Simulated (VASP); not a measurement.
# GW-BSE spectrum of HfS2, part 3 of 4

Wanted: the lowest vertical excitons of HfS2 and its absorption. The cell is of the CdI2 type, one of the forms listed for this formula. The start joins lattice constants measured in a paper with the fractional positions of a database entry.

VASP 6.6.1, plane waves and PAW; the level of theory is named at each step.

So far. Step 3 (Ground state): The cell has a gap of 0.991 eV on mesh and path. Spin-orbit coupling is left out, which can shift or reorder these edges. Step 4 (Empty bands): WAVECAR now holds 160 bands for 24 electrons. Its independent-particle dielectric tensor has xx, yy, zz = 12.6, 12.6, 7.8 on this mesh, which isn't tested for convergence in mesh or bands and lacks local fields.

## Step 5: G0W0

This step: G0W0 on PBE; plane waves and PAW (Hf_sv_GW, S_GW) (VASP 6.6.1).

G0W0 keeps orbitals and screening fixed and shifts each of the lowest NBANDSGW levels once. LWAVE keeps the quasiparticle levels in WAVECAR, and the W files hold the screened interaction for the next step.

Contents of INCAR:

```
SYSTEM = HfS2
PREC = Accurate
ENCUT = 330
ISMEAR = 0
SIGMA = 0.01
LREAL = .FALSE.
GGA = PE
NBANDS = 160
LASPH = .TRUE.
ALGO = EVGW0
NELMGW = 1
ENCUTGW = 100
NOMEGA = 48
PRECFOCK = Fast
NBANDSGW = 24
LWAVE = .TRUE.
LCHARG = .FALSE.
```

Contents of POSCAR:

```
HfS2
1.0
    3.6350000000      0.0000000000      0.0000000000
   -1.8175000000      3.1480020000      0.0000000000
    0.0000000000      0.0000000000      5.8500000000
Hf S
1 2
Direct
    0.0000000000      0.0000000000      0.0000000000
    0.6666666700      0.3333333300      0.7531927089
    0.3333333300      0.6666666700      0.2468072911
```

Contents of KPOINTS:

```
Automatic mesh
0
Gamma
6 6 4
0 0 0
```

PAW data sets: Hf_sv_GW and S_GW (PBE family, release 64).

On the command line:

```
$ mpirun -np 8 vasp_std
```

Log:

```text
[banner, memory and clock lines left out]
running    8 mpi-ranks, on    1 nodes
 distrk:  each k-point on    8 cores,    1 groups
 distr:  one band on    1 cores,    8 groups

 POSCAR found type information on POSCAR HfS
 POSCAR found :  2 types and       3 ions
 [... a notice as in an earlier step ...]

|                                                                             |
|           W    W    AA    RRRRR   N    N  II  N    N   GGGG   !!!           |
|           W    W   A  A   R    R  NN   N  II  NN   N  G    G  !!!           |
|           W    W  A    A  R    R  N N  N  II  N N  N  G       !!!           |
|           W WW W  AAAAAA  RRRRR   N  N N  II  N  N N  G  GGG   !            |
|           WW  WW  A    A  R   R   N   NN  II  N   NN  G    G                |
|           W    W  A    A  R    R  N    N  II  N    N   GGGG   !!!           |
|                                                                             |
|     The default for ENCUTGWSOFT is different in this version of VASP.       |
|     please manually set ENCUTGWSOFT =100 in the INCAR file.                 |
|                                                                             |

 LDA part: xc-table for (Slater+PW92), standard interpolation
 found WAVECAR, reading the header
 POSCAR, INCAR and KPOINTS ok, starting setup
 FFT: planning ... GRIDC
 FFT: planning ... GRID_SOFT
 FFT: planning ... GRID
 reading WAVECAR
 the WAVECAR file was read successfully
 initial charge from wavefunction
 available memory per node:     94.42 GB, setting MAXMEM to     96687

 The Fermi energy was updated, please check that it is located mid-gap
 values below the HOMO (VB) or above the LUMO (CB) will cause erroneous energies
 E-fermi :   5.1878

 calculate exact exchange contribution
 the WAVEDER file was read successfully
|                                                                             |
|           W    W    AA    RRRRR   N    N  II  N    N   GGGG   !!!           |
|           W    W   A  A   R    R  NN   N  II  NN   N  G    G  !!!           |
|           W    W  A    A  R    R  N N  N  II  N N  N  G       !!!           |
|           W WW W  AAAAAA  RRRRR   N  N N  II  N  N N  G  GGG   !            |
|           WW  WW  A    A  R   R   N   NN  II  N   NN  G    G                |
|           W    W  A    A  R    R  N    N  II  N    N   GGGG   !!!           |
|                                                                             |
|     Automatic setting of frequency mesh for GW failed. Frequency mesh       |
|     properly not suitable for determining QP energies. Consider             |
|     increasing number of kpoints.                                           |
|                                                                             |

energies w=
    0.000    0.000    0.933    0.000    1.863    0.000    2.785    0.000
    3.696    0.000    4.594    0.000    5.477    0.000    6.344    0.000
    7.195    0.000    8.030    0.000    8.850    0.000    9.657    0.000
   10.452    0.000   11.238    0.000   12.017    0.000   12.792    0.000
   13.566    0.000   14.343    0.000   15.124    0.000   15.916    0.000
   16.721    0.000   17.543    0.000   18.389    0.000   19.263    0.000
   20.172    0.000   21.124    0.000   22.125    0.000   23.188    0.000
   24.322    0.000   25.542    0.000   26.866    0.000   28.314    0.000
   29.914    0.000   31.697    0.000   33.708    0.000   36.000    0.000
   38.651    0.000   41.758    0.000   45.466    0.000   49.973    0.000
   55.582    0.000   62.759    0.000   72.270    0.000   85.463    0.000
  104.957    0.000  136.591    0.000  196.584    0.000  353.071    0.000
 responsefunction array rank=     168
 LDA part: xc-table for (Slater+PW92), standard interpolation

 min. memory requirement per mpi rank    220.0 MB, per node   1759.6 MB

 allocating   6 responsefunctions rank=   168
 shmem allocating  48 responsefunctions rank=   168
 response function shared by NCSHMEM nodes    1
 Doing            6  frequencies on each core in blocks of           48
NQ=   1    0.0000    0.0000    0.0000,
|.........|.........|.........|.........|.........|.........|.........|.........
 performed        695000 updates of chi_q(r,r)
 total number of BLAS operations        101.45 Gflops
NQ=   2    0.1667    0.0000    0.0000,
|.........|.........|.........|.........|.........|.........|.........|.........
 performed       2082000 updates of chi_q(r,r)
 total number of BLAS operations        347.79 Gflops
NQ=   3    0.3333    0.0000    0.0000,
|.........|.........|.........|.........|.........|.........|.........|.........
 performed       3469000 updates of chi_q(r,r)
 total number of BLAS operations        587.57 Gflops
NQ=   4    0.5000    0.0000    0.0000,
|.........|.........|.........|.........|.........|.........|.........|.........
 performed       4448000 updates of chi_q(r,r)
 total number of BLAS operations        788.26 Gflops
NQ=   5    0.1667    0.1667    0.0000,
|.........|.........|.........|.........|.........|.........|.........|.........
 performed       5835000 updates of chi_q(r,r)
 total number of BLAS operations       1041.27 Gflops
NQ=   6    0.3333    0.1667    0.0000,
|.........|.........|.........|.........|.........|.........|.........|.........
 performed       7452000 updates of chi_q(r,r)
 total number of BLAS operations       1348.13 Gflops
NQ=   7    0.3333    0.3333    0.0000,
|.........|.........|.........|.........|.........|.........|.........|.........
 performed       8301000 updates of chi_q(r,r)
 total number of BLAS operations       1494.97 Gflops
NQ=   8    0.0000    0.0000    0.2500,
|.........|.........|.........|.........|.........|.........|.........|.........
 performed       9150000 updates of chi_q(r,r)
 total number of BLAS operations       1631.99 Gflops
NQ=   9    0.1667    0.0000    0.2500,
|.........|.........|.........|.........|.........|.........|.........|.........
 performed      10537000 updates of chi_q(r,r)
 total number of BLAS operations       1878.34 Gflops
NQ=  10    0.0000    0.1667    0.2500,
|.........|.........|.........|.........|.........|.........|.........|.........
 performed      11908000 updates of chi_q(r,r)
 total number of BLAS operations       2121.95 Gflops
NQ=  11    0.3333    0.0000    0.2500,
|.........|.........|.........|.........|.........|.........|.........|.........
 performed      13295000 updates of chi_q(r,r)
 total number of BLAS operations       2374.95 Gflops
NQ=  12    0.0000    0.3333    0.2500,
|.........|.........|.........|.........|.........|.........|.........|.........
 performed      14666000 updates of chi_q(r,r)
 total number of BLAS operations       2625.15 Gflops
NQ=  13    0.5000    0.0000    0.2500,
|.........|.........|.........|.........|.........|.........|.........|.........
 performed      16053000 updates of chi_q(r,r)
 total number of BLAS operations       2881.52 Gflops
NQ=  14    0.1667    0.1667    0.2500,
|.........|.........|.........|.........|.........|.........|.........|.........
 performed      17670000 updates of chi_q(r,r)
 total number of BLAS operations       3176.54 Gflops
NQ=  15    0.3333    0.1667    0.2500,
|.........|.........|.........|.........|.........|.........|.........|.........
 performed      19287000 updates of chi_q(r,r)
 total number of BLAS operations       3475.49 Gflops
NQ=  16   -0.1667    0.5000    0.2500,
|.........|.........|.........|.........|.........|.........|.........|.........
 performed      20904000 updates of chi_q(r,r)
 total number of BLAS operations       3774.44 Gflops
NQ=  17    0.3333    0.3333    0.2500,
|.........|.........|.........|.........|.........|.........|.........|.........
 performed      21845000 updates of chi_q(r,r)
 total number of BLAS operations       3972.13 Gflops
NQ=  18    0.0000    0.0000    0.5000,
|.........|.........|.........|.........|.........|.........|.........|.........
 performed      22540000 updates of chi_q(r,r)
 total number of BLAS operations       4084.37 Gflops
NQ=  19    0.1667    0.0000    0.5000,
|.........|.........|.........|.........|.........|.........|.........|.........
 performed      23927000 updates of chi_q(r,r)
 total number of BLAS operations       4327.42 Gflops
NQ=  20    0.3333    0.0000    0.5000,
|.........|.........|.........|.........|.........|.........|.........|.........
 performed      25314000 updates of chi_q(r,r)
 total number of BLAS operations       4583.78 Gflops
NQ=  21    0.5000    0.0000    0.5000,
|.........|.........|.........|.........|.........|.........|.........|.........
 performed      26293000 updates of chi_q(r,r)
 total number of BLAS operations       4764.91 Gflops
NQ=  22    0.1667    0.1667    0.5000,
|.........|.........|.........|.........|.........|.........|.........|.........
 performed      27680000 updates of chi_q(r,r)
 total number of BLAS operations       5007.96 Gflops
NQ=  23    0.3333    0.1667    0.5000,
|.........|.........|.........|.........|.........|.........|.........|.........
 performed      29297000 updates of chi_q(r,r)
 total number of BLAS operations       5322.85 Gflops
NQ=  24    0.3333    0.3333    0.5000,
|.........|.........|.........|.........|.........|.........|.........|.........
 performed      30146000 updates of chi_q(r,r)
 total number of BLAS operations       5501.18 Gflops
 resolving degeneracies of screened two electron integrals

 calculate QP shifts <psi_nk| G(iteration)W_0 |psi_nk>: iteration 1
 writing wavefunctions
 entering main loop
```

The job ended after 5.7 min (8 MPI ranks of AMD EPYC 7R43, shared host; peak memory 1.9 GiB).

From OUTCAR (step 5):

```text
   k-points           NKPTS =     24   k-points in BZ     NKDIM =    144   number of bands    NBANDS=    160

   NELECT =      24.0000    total number of electrons

 E-fermi :   5.1878

 QP shifts <psi_nk| G(iteration)W_0 |psi_nk>: iteration 1
 for sc-GW calculations column KS-energies equals QP-energies in previous step
 and V_xc(KS)=  KS-energies - (<T + V_ion + V_H > + <T+V_H+V_ion>^1  + <V_x>^1)
 k-point   1 :       0.0000    0.0000    0.0000
  band No.  KS-energies  QP-energies   sigma(KS)   V_xc(KS)     V^pw_x(r,r')   Z            occupation Imag(sigma)
    ...
      9       1.8340       1.2477     -14.0715     -13.2920     -16.5416       0.7523       2.0000       0.4096
     10       4.5413       4.0436     -14.3424     -13.6922     -15.9579       0.7654       2.0000       0.2338
     11       4.5413       4.0436     -14.3424     -13.6922     -15.9579       0.7654       2.0000       0.2338
     12       4.6891       4.1821     -14.1478     -13.4819     -15.7914       0.7613       2.0000       0.2462
     13       6.5819       7.2994     -11.9954     -12.9219      -7.7569       0.7744       0.0000      -0.3311
     14       6.5819       7.2994     -11.9954     -12.9219      -7.7569       0.7744       0.0000      -0.3311
     15       7.2078       7.8755     -11.6680     -12.5359      -7.2817       0.7693       0.0000      -0.3775
     16       9.9741      10.8580     -12.5474     -13.6892      -8.4611       0.7742       0.0000      -0.3682
    ...

 k-point   2 :       0.1667    0.0000    0.0000
  band No.  KS-energies  QP-energies   sigma(KS)   V_xc(KS)     V^pw_x(r,r')   Z            occupation Imag(sigma)
    ...
      9       1.9883       1.4003     -14.1326     -13.3515     -16.5905       0.7528       2.0000       0.3998
     10       2.9620       2.3519     -13.6179     -12.8163     -15.5506       0.7611       2.0000       0.3145
     11       3.9299       3.4218     -14.0112     -13.3470     -15.6221       0.7649       2.0000       0.2494
     12       4.5696       4.0698     -14.1307     -13.4730     -15.8431       0.7599       2.0000       0.2531
     13       6.4704       7.1051     -11.7274     -12.5459      -7.6895       0.7754       0.0000      -0.3134
     14       7.3225       8.0492     -12.2881     -13.2318      -7.9120       0.7700       0.0000      -0.3726
     15       7.6571       8.3615     -11.9064     -12.8212      -7.4798       0.7700       0.0000      -0.3945
     16       9.6498      10.4044     -11.7509     -12.7139      -7.6223       0.7836       0.0000      -0.3468
    ...

[... 7 parts as in an earlier step ...]

[... 8 further parts left out ...]
```

This step gave:

- quasiparticle gap on the mesh: 2.046 eV
- smallest direct quasiparticle gap on the mesh: 2.979 eV
- gap of the starting orbitals on the mesh: 0.9974 eV

GW takes the gap from 0.997 to 2.046 eV. Spin-orbit coupling is left out. The value holds for 160 bands, ENCUTGW = 100 eV and this mesh, and isn't shown to be converged in them. VASP warns that the automatic setting of its frequency mesh failed and advises more k points, so the value is in doubt.

## Going back to the frequency grid

Before these numbers are used, one warning in the log of the run of step 5 needs an answer:

```text
 -----------------------------------------------------------------------------
|                                                                             |
|           W    W    AA    RRRRR   N    N  II  N    N   GGGG   !!!           |
|           W    W   A  A   R    R  NN   N  II  NN   N  G    G  !!!           |
|           W    W  A    A  R    R  N N  N  II  N N  N  G       !!!           |
|           W WW W  AAAAAA  RRRRR   N  N N  II  N  N N  G  GGG   !            |
|           WW  WW  A    A  R   R   N   NN  II  N   NN  G    G                |
|           W    W  A    A  R    R  N    N  II  N    N   GGGG   !!!           |
|                                                                             |
|     Automatic setting of frequency mesh for GW failed. Frequency mesh       |
|     properly not suitable for determining QP energies. Consider             |
|     increasing number of kpoints.                                           |
|                                                                             |
 -----------------------------------------------------------------------------
```

NOMEGA = 48 has to cover frequencies up to 353 eV, and near 10 eV its points are 0.79 eV apart. Its first step, 0.93 eV, is too large beside a starting gap of 1.00 eV. The warning suggests more k points, but the grid itself can be refined on the same mesh. A coarse grid also brings a wide broadening, because the default CSHIFT goes as OMEGAMAX/NOMEGA, and that shifts the quasiparticle levels.

The rerun takes more frequencies, sets the end of the grid's dense part (OMEGAMAX), and fixes CSHIFT so that grid and broadening can be tested one at a time. After a fresh ground state and empty bands, the GW step runs with these changes:

```diff
-NOMEGA = 48
+NOMEGA = 384
+MAXMEM = 1400
+OMEGAMAX = 30
+CSHIFT = 0.2
```

MAXMEM only caps each rank's memory. All runs of the test:

| run | NOMEGA | OMEGAMAX (eV) | CSHIFT (eV) | spacing near 10 eV (eV) | grid warning | gap (eV) | wall time |
| --- | --- | --- | --- | --- | --- | --- | --- |
| first run | 48 | default | default | 0.79 | yes | 2.046 | 5.7 min |
| the same again | 48 | default | default | 0.79 | yes | 2.046 | 5.8 min |
| test | 192 | 30 | 0.4 | 0.31 | no | 1.854 | 5 min |
| test | 192 | 30 | 0.2 | 0.31 | no | 1.833 | 5.1 min |
| rerun | 384 | 30 | 0.2 | 0.15 | no | 1.832 | 5.7 min |

Doubling the grid from 192 to 384 points moves the gap by 1 meV, and the warning is gone. Halving the broadening from 0.4 to 0.2 eV moves it by 21 meV. The rerun is thus converged in the frequency integration to about 0.02 eV. The first run was on 8 MPI ranks of AMD EPYC 7R43 (Zen 3), shared host. The new runs used another build of VASP 6.6.1, on 16 MPI ranks of AMD EPYC (Zen 3) in a virtual machine, shared host.

The quasiparticle gap on this mesh is 1.83 eV, not 2.05 eV: the first grid put it 0.21 eV (12 %) too high. The GW correction to the starting gap is +0.83 eV in place of +1.05 eV. The smallest direct gap goes from 2.98 to 2.75 eV. Any other number above that rests on the quasiparticle levels is still that of the coarse grid. Convergence in the bands, the response cutoff and the k mesh is a separate matter, which this test doesn't settle.

(Part 3 of 4 ends here.)

[Lines on the potential files, build, host, timing and source positions are cut from VASP's logs without a mark.]

[Logs are printed without paths, hosts, clocks, repeated set-up lines and the standing remarks that a program may print on its own settings, such as how far it seeks lower states.]

[Hosts, paths, dates, database ids (printed as entryN), source tags and the programs' standing remarks are cut or masked in the printed files.]

[Pressures printed for these runs are not shown converged in the cutoff: they can be off by several GPa and have the wrong sign.]

[In band tables of VASP the shares of atoms and orbitals are scaled to a sum of 1 inside the atoms' spheres.]
